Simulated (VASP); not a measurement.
Runs of VASP 6.6.1 on Si3Ge. The structure is that of space group P-6m2 (No. 187), or close to it. The cells are those of the table. 

```csv
task,cell,k mesh,gap on the mesh (eV),pressure (GPa),relaxed volume (Å³/atom),largest force (eV/Å)
single point,"a = 2.784, b = 2.784, c = 9.665 Å, angles 90.0, 90.0, 120.0°, 4 atoms",6 × 6 × 2,none,-0.8,-,0.49
relaxation of cell and atoms,"relaxed from a = 2.828, b = 2.828, c = 9.174 Å, angles 90.0, 90.0, 120.0°, 4 atoms",18 × 18 × 6,-,0.0,15.82,0.01
single point,"a = 2.828, b = 2.828, c = 9.174 Å, angles 90.0, 90.0, 120.0°, 4 atoms",6 × 6 × 2,none,(a),-,(b)
relaxation of cell and atoms,"relaxed from a = 2.784, b = 2.784, c = 9.665 Å, angles 90.0, 90.0, 120.0°, 4 atoms",6 × 6 × 2,-,0.0,15.86,-
single point,"a = 2.804, b = 2.804, c = 9.297 Å, angles 90.0, 90.0, 120.0°, 4 atoms",18 × 18 × 6,none,-0.1,-,0.01
```

Alike in all rows: level PBE; potentials or basis VASP PAW PBE potentials, release 64 (Si, Ge_d); no spin polarisation; cutoff (eV) 500; smearing gaussian 0.1 eV.

**Question.** Estimate the missing entries.

**Answer.** (a) 0.1; (b) 0.03.

Caveats: some runs use coarse meshes; the bands computed are all filled at some k points, so no gap is given (some runs).

A k mesh can miss the band edges, and the runs leave out spin-orbit coupling on Ge.

A gap of «none» marks levels without a gap at the run's occupations.

Wall time of the runs with 4 atoms in the input: PBE single point (3 runs), 23 s to 2.8 min each; PBE cell relaxation (2 runs), 2.6 to 9.3 min each. They ran on one MPI rank of Intel Xeon Platinum 8375C (Ice Lake). Launch command: `mpirun -np 1 vasp_std > vasp.out`. This isn't a like-for-like benchmark. The hosts were shared with other jobs, which can slow a run.

A closer look at the VASP input:

There is a warning in the output of one of the VASP runs behind these results (Si3Ge, PBE, 6×6×2 mesh):

```
Your highest band is occupied at some k-points! Unless you are
performing a calculation for an insulator or semiconductor, without
unoccupied bands, you have included TOO FEW BANDS!! Please increase
the parameter NBANDS in file INCAR to ensure that the highest band
is unoccupied at all k-points. It is always recommended to include
a few unoccupied bands to accelerate the convergence of
molecular-dynamics runs (even for insulators or semiconductors),
since the presence of unoccupied bands improves wavefunction
prediction and helps to suppress 'band-crossings'.
```

With 17 bands the highest one wasn't always empty. A run without an empty band can't tell whether further states should be occupied, and if they should, its results are off.

So the calculation was run again with this line in the INCAR, all else as before:

```
NBANDS = 24
```

The warning no longer appears.

|  | first run | second run |
| --- | --- | --- |
| relaxed volume per atom (Å³) | 15.86 | 15.89 |

Here the values hardly move, which could only be known by checking.

Both runs used VASP 6.6.1, the later one in a build with local bug fixes. The second took 69 s on one core of an Intel Xeon 6975P-C, on a shared host.
